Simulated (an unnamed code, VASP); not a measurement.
# K2TeCl6: VASP beside the unnamed code, part 2 of 2

One calculation is typed for both programs; each brings its own data sets. How far apart do they land? The cell is taken from a series of runs on this material, whose earlier steps may have relaxed, scaled, displaced or heated it; both programs get it as it stands.

VASP 6.6.1 and the unnamed code.

So far: Starting point; VASP: G0W0 gap, LDA.

### 3. The unnamed code: G0W0 gap, LDA

Level of this step: the unnamed code beside VASP: G0W0 on Kohn-Sham DFT, plane waves, LDA (unnamed code).

The unnamed code runs on its PAW soft_1 files.

The same cell, functional (in two slightly different forms) and mesh now go to the unnamed code, which takes its cutoff from its data sets.

input.yaml reads:

```yaml
crystal:
  lattice:
    - [0.0, 5.0699704141, 5.0699704141]
    - [5.0699704141, 0.0, 5.0699704141]
    - [5.0699704141, 5.0699704141, 0.0]
  atoms:
    - { symbol: K, position: [0.25, 0.25, 0.25] }
    - { symbol: K, position: [0.75, 0.75, 0.75] }
    - { symbol: Te, position: [0.0, 0.0, 0.0] }
    - { symbol: Cl, position: [0.25, 0.25, 0.75] }
    - { symbol: Cl, position: [0.75, 0.75, 0.25] }
    - { symbol: Cl, position: [0.25, 0.75, 0.25] }
    - { symbol: Cl, position: [0.25, 0.75, 0.75] }
    - { symbol: Cl, position: [0.75, 0.25, 0.75] }
    - { symbol: Cl, position: [0.75, 0.25, 0.25] }
kpoints:
  mp_grid: { grid: [2, 2, 2] }
hamiltonian:
  xc: lda
  pseudopotentials: { kind: paw, paw: { folder: soft_1 }, xc_functional: pbe }
scf:
  occupations: { method: fixed }
gw:
  n_empty_bands: 505
  ecut_chi: 90
  qp_bands: [v15, c4]
  screening: { model: contour_deformation }
```

Run with:

```
dft run input.yaml --threads 2 --pin off --max-ram 92160MiB --backend cuda --events-out ev --progress --plain --runs-dir out --devices 1 --max-vram 13GiB
```

Numbers of over 12 decimals in the logs are rounded to 6 here.

The log of the run:

```text
GPUs: using 1 of 1 available (devices: 1).
Engine: dft, x86_64-unknown-linux-gnu
Pseudopotentials: kind: paw
Pseudopotential: K, paw, valence charge 9, recommended cutoff 420 eV (normal), soft_1/K.paw
Pseudopotential: Te, paw, valence charge 16, recommended cutoff 420 eV (normal), soft_1/Te.paw
Pseudopotential: Cl, paw, valence charge 7, recommended cutoff 420 eV (normal), soft_1/Cl.paw
Functional definition: SPW92
  exchange = slater_x
  correlation = pw_c
device memory: the entry about to start is reckoned to put 2.6 GiB on a device that reports 49.6 GiB free (of which the cap on the GPU budget leaves the run 13.0 GiB)
GPU FFT provider: cuFFT
GPU libraries: cuBLAS 13.8.2, cuFFT 12.4.0, cuSOLVER 12.3.4
Crystal: 9 atoms, lattice volume = 260.643 Å³
Basis set: ecut = 420 eV, 5029 PW (Γ)
Bands: 47, of which v1, the nominal top of the filled ones, is band 38 counted from 1 (37 counted from 0)
Symmetry: 48 space group operations
Space group: Fm-3m (ITA 225), of the structure as read, at distance tolerance 6.4e-5 Å
k-points: 3 of 8
Non-local potential: K, projectors of the file, l = 0: 3, l = 1: 2, l = 2: 2
Non-local potential: Te, projectors of the file, l = 0: 2, l = 1: 2, l = 2: 2, l = 3: 1
Non-local potential: Cl, projectors of the file, l = 0: 2, l = 1: 2, l = 2: 1
PAW form: soft (Blöchl's): semilocal exchange-correlation on the pseudo side does not see the compensation charge
PAW frozen core: K, regenerated for the run's functional, and the local potential with it (the file was generated under x = pbe(κ = 0.804, μ = 0.219515), c = pbe(β = 0.066725))
PAW frozen core: Te, regenerated for the run's functional, and the local potential with it (the file was generated under x = pbe(κ = 0.804, μ = 0.219515), c = pbe(β = 0.066725))
PAW frozen core: Cl, regenerated for the run's functional, and the local potential with it (the file was generated under x = pbe(κ = 0.804, μ = 0.219515), c = pbe(β = 0.066725))
PAW one-centre angular grid: K, 110 points (default); XC on 64 Gauss nodes
PAW one-centre angular grid: Te, 590 points (default); XC on 64 Gauss nodes
PAW one-centre angular grid: Cl, 110 points (default); XC on 64 Gauss nodes
Initial density: superposition of atomic densities (chi_scale 0.1, normalization cell, long waves kept (reshape's long-wave potential 0.02 eV rms))
Initial wavefunctions: pseudopotential atomic-orbital guess
GPU buffer pool allocated for 110592 grid points (all kernels)
GPU transforms: local potential and band sums: pruned to the plane-wave sphere, on 45×48×48
Functional: x = slater, c = lda
SCF iter   1: F=—  HF=-16098.384011 eV  |F-HF|=—  |Δ(HF+E_count)|=         —  Δρ=3.81e-2  dr2=6.62e0  ethr=3.10e-3  ⟨swp⟩=5.3  Hψ=634  notcnv=0  defer=18
preconditioner: auto → Resta (q_TF=auto, 2.222 Å⁻¹)  ε∞=3.3  [insulator: Δε(μ)=2.165 eV  Ē_g=12.004 eV  n_scr=58 (ndim 8)  ℏωp=18.1 eV  f_vac=0.004  ε∞_Penn≈3.3]
SCF iter   2: F=—  HF=-16095.983144 eV  |F-HF|=—  |Δ(HF+E_count)|=    2.40e0  Δρ=1.53e-2  dr2=1.60e0  ethr=3.10e-3  ⟨swp⟩=3.0  Hψ=295  notcnv=0  defer=18
SCF iter   3: F=—  HF=-16095.194271 eV  |F-HF|=—  |Δ(HF+E_count)|=   7.89e-1  Δρ=5.22e-3  dr2=1.91e-1  ethr=2.11e-3  ⟨swp⟩=2.7  Hψ=249  notcnv=0  defer=18
SCF iter   4: F=—  HF=-16095.099370 eV  |F-HF|=—  |Δ(HF+E_count)|=   9.49e-2  Δρ=1.79e-3  dr2=1.81e-2  ethr=2.51e-4  ⟨swp⟩=2.7  Hψ=210  notcnv=0  defer=19
SCF iter   5: F=—  HF=-16095.093546 eV  |F-HF|=—  |Δ(HF+E_count)|=   5.82e-3  Δρ=5.05e-4  dr2=7.96e-4  ethr=2.39e-5  ⟨swp⟩=3.0  Hψ=219  notcnv=0  defer=19
SCF iter   6: F=—  HF=-16095.093782 eV  |F-HF|=—  |Δ(HF+E_count)|=   2.36e-4  Δρ=9.85e-5  dr2=2.63e-5  ethr=1.05e-6  ⟨swp⟩=2.0  Hψ=246  notcnv=0  defer=19
SCF iter   7: F=—  HF=-16095.093779 eV  |F-HF|=—  |Δ(HF+E_count)|=   3.44e-6  Δρ=2.19e-5  dr2=1.55e-6  ethr=3.46e-8  ⟨swp⟩=2.0  Hψ=250  notcnv=0  defer=19
SCF iter   8: F=—  HF=-16095.093780 eV  |F-HF|=—  |Δ(HF+E_count)|=   1.58e-6  Δρ=4.85e-6  dr2=1.22e-7  ethr=2.04e-9  ⟨swp⟩=2.3  Hψ=188  notcnv=0  defer=19
SCF iter   9: F=-16095.093780 eV  HF=-16095.093780 eV  |F-HF|=4.27e-10  |Δ(HF+E_count)|=   5.00e-8  Δρ=1.53e-6  dr2=6.47e-9  ethr=1.32e-10  ⟨swp⟩=26.0  Hψ=936  notcnv=0
SCF 1 converged in 9 iterations: F = -16095.093780 eV  dr2 = 6.47e-9
  greatest PAW one-centre occupation: 0.999 electrons in one spin orbital (limit 2), on the Te atom at site 2 (counted from 0), in its partial waves of l = 2
device memory: the entry about to start is reckoned to put 3.2 GiB on a device that reports 43.7 GiB free (of which the cap on the GPU budget leaves the run 13.0 GiB)
NSCF: frozen V_eff on 3 k-points
the band table was solved once the SCF had ended and its energy, with any forces and stress, was formed, with the checks that follow a solve (672 applications of the Hamiltonian). They found nothing against the state; the energy, forces and stress were not computed again (output.eigenvalues in the input reference)
device memory: the entry about to start is reckoned to put 3.7 GiB on a device that reports 43.7 GiB free (of which the cap on the GPU budget leaves the run 13.0 GiB)
NSCF: frozen V_eff on 3 k-points
G₀W₀ screening: q 1/3
[... further progress lines ...]
device memory: the entry about to start is reckoned to put 1.1 GiB on a device that reports 34.8 GiB free (of which the cap on the GPU budget leaves the run 13.0 GiB)
NSCF: frozen V_eff on 1 k-points
device memory: the entry about to start is reckoned to put 1.1 GiB on a device that reports 34.8 GiB free (of which the cap on the GPU budget leaves the run 13.0 GiB)
NSCF: frozen V_eff on 1 k-points
SCF converged after 9 iterations
Free energy (F): -16095.093780 eV
Harris-Foulkes:  -16095.093780 eV  (|F-HF|=4.27e-10)
Internal energy: -16095.093780 eV  (E = F + TS)
E sigma→0 (E₀):  -16095.093780 eV
Fermi energy:    2.558541 eV
--- Per-component energies (eV) ---
  E_band       = -713.630926
  E_kinetic    = 1593.658567
  E_local      = -5016.404054  (includes V_loc(G=0)·N_el)
  E_nonlocal   = 293.978067
  E_hartree    = 2004.535514
  E_xc         = -1026.237378
  E_vxc        = -1126.614729  (∫ρ·V_xc dr)
  E_paw        = -9744.906368  (= ΣΔE_a)
  E_vpaw       = -467.319744  (= ΣTr[D̂ρ^β])
  E_aug_tail   = 0.000786  (compensation charges beyond the density's cutoff)
  E_ewald      = -4202.055508
  E_core_change = 2.336594  (= ΣΔE_core)
  E_smearing   = -0.000000  (= −TS)
  E_closure    = -0.000000  (closes the sum)
  Σ components = -16095.093780   (vs F -16095.093780, Δ=0.00e0)
--- Band table (eV) ---
  k-point 0: bands = [... 34 lower, 1.3377, 1.7260, 1.7260, 1.7260, 5.3766, 5.3766, 5.3766, 6.6353, ... 5 higher]
  k-point 1: bands = [... 34 lower, 1.3792, 1.3792, 1.4051, 2.2919, 4.9251, 6.1027, 6.1027, 8.1774, ... 5 higher]
  k-point 2: bands = [... 34 lower, 1.0551, 1.0551, 1.7081, 2.5585, 5.7669, 5.7669, 6.0276, 8.6212, ... 5 higher]
--- G₀W₀: contour deformation, 6 samples at zero and on the imaginary axis and 2 off it, 8 q-points, 505 empty bands' worth ---
  eigenvalues of the whole cell's RPA ε∞ on this k-mesh (on a slab, of 1 + 4πα/V) = 3.6293, 3.6293, 3.6293; static W/v taken at q = 0 is 0.275537
  bands read: the sum over 543 bands ends inside a degenerate multiplet in 1 slot, whose members it reads at an even weight; the widest, k=0: bands 542 to 544 (counted from 1) at 2/3 each
    ik  band        ε_KS         Σx   Σc(E_QP)       V_xc       Z   E_QP_lin       E_QP  E_QP is
     0    24     -0.3293   -19.4320     3.7077   -14.6720  0.7028    -1.4282    -1.3816  root
     0    25     -0.3293   -19.4320     3.7077   -14.6720  0.7028    -1.4282    -1.3816  root
     0    26     -0.3293   -19.4320     3.7077   -14.6720  0.7028    -1.4282    -1.3816  root
     0    27      0.7809   -20.7335     2.7011   -17.2505  0.7381    -0.0163    -0.0009  root
     0    28      0.7809   -20.7335     2.7011   -17.2505  0.7381    -0.0163    -0.0009  root
     0    29      1.0131   -20.7004     3.3837   -16.2732  0.7331    -0.0636    -0.0305  root
     0    30      1.0131   -20.7004     3.3837   -16.2732  0.7331    -0.0636    -0.0305  root
     0    31      1.0131   -20.7004     3.3837   -16.2732  0.7331    -0.0636    -0.0305  root
     0    32      1.1322   -20.7699     3.2085   -16.6002  0.7354     0.1440     0.1711  root
     0    33      1.1322   -20.7699     3.2085   -16.6002  0.7354     0.1440     0.1711  root
     0    34      1.1322   -20.7699     3.2085   -16.6002  0.7354     0.1440     0.1711  root
     0    35      1.3377   -18.4653     1.6358   -16.2164  0.7611     0.7181     0.7246  root
     0    36      1.7260   -21.3585     3.1920   -17.1601  0.7438     0.6951     0.7197  root
     0    37      1.7260   -21.3585     3.1920   -17.1601  0.7438     0.6951     0.7197  root
     0    38      1.7260   -21.3585     3.1920   -17.1601  0.7438     0.6951     0.7197  root
     0    39      5.3766   -11.3942    -3.2894   -15.8724  0.7856     6.5874     6.5654  root
     0    40      5.3766   -11.3942    -3.2894   -15.8724  0.7856     6.5874     6.5654  root
     0    41      5.3766   -11.3942    -3.2894   -15.8724  0.7856     6.5874     6.5654  root
     0    42      6.6353    -4.1597    -3.6025    -8.6592  0.8283     7.5451     7.5323  root
     1    24     -0.1942   -19.2136     3.5740   -14.6177  0.7096    -1.2690    -1.2161  root
     1    25     -0.0590   -19.6945     3.4199   -15.3025  0.7158    -1.0798    -1.0311  root
     1    26     -0.0590   -19.6945     3.4199   -15.3025  0.7158    -1.0798    -1.0311  root
     1    27      0.2130   -19.4352     3.4216   -15.0103  0.7195    -0.8309    -0.7903  root
     1    28      0.3586   -19.9917     3.0882   -15.9882  0.7280    -0.5840    -0.5567  root
[...]
2    35      1.0551   -20.6331     3.2696   -16.3751  0.7340     0.0376     0.0668  root
     2    36      1.0551   -20.6331     3.2696   -16.3751  0.7340     0.0376     0.0668  root
     2    37      1.7081   -21.3041     3.1875   -17.1110  0.7438     0.6777     0.7024  root
     2    38      2.5585   -19.9539     1.4432   -18.0002  0.7636     2.0445     2.0481  root
     2    39      5.7669   -12.0903    -3.3483   -16.6700  0.7806     7.0234     6.9984  root
     2    40      5.7669   -12.0903    -3.3483   -16.6700  0.7806     7.0234     6.9984  root
     2    41      6.0276   -12.3439    -3.4165   -17.0249  0.7777     7.3199     7.2920  root
     2    42      8.6212    -5.6224    -3.7690   -10.4798  0.8100     9.7313     9.7095  root
```

The job ended after 16 s (1 × NVIDIA H100 80GB HBM3 (shared by up to 6 runs) with 2 threads of AMD EPYC 7R13 (Zen 3), shared host; peak memory 1.5 GiB).

### 4. Side by side

Known differences besides the potentials themselves: the two LDA forms differ slightly; fixed occupations in the unnamed code, narrow Gaussian smearing in VASP; the data sets hold 76 valence electrons in the unnamed code (on its PAW soft_1 files) and 66 in VASP; the cutoff is 420 eV in the unnamed code and 300 eV in VASP; VASP's log shows a relativistic correction to its local exchange, the unnamed code's none; the unnamed code integrates over frequency by contour deformation, VASP on a grid of NOMEGA points; the unnamed code's G0W0 levels solve the quasiparticle equation, VASP's are linearised. Total energies have different zeros and are not compared.

Both answers:

```csv
quantity,unnamed code,VASP,difference
G0W0 gap on the mesh (eV),4.00,3.93,+0.07
Kohn-Sham gap under it (eV),2.37,2.35,+0.01
```

### 5. Summary of results

```
difference in G0W0 gap on the mesh (G0W0 gap, LDA) : 0.067 eV
```

In words: The difference in G0W0 gap on the mesh is 0.067 eV (G0W0 gap, LDA). The data sets hold unlike numbers of valence electrons (76 in the unnamed code and 66 in VASP), so part of the differences comes from the potentials. How closely two codes agree says nothing of how well the functional describes the real material.

[Lines on the potential files, build, host, timing and source positions are cut from VASP's logs without a mark.]

[Logs are printed without paths, hosts, clocks, repeated set-up lines and the standing remarks that a program may print on its own settings, such as how far it seeks lower states.]

[Hosts, paths, dates, database ids (printed as entryN), source tags and the programs' standing remarks are cut or masked in the printed files.]
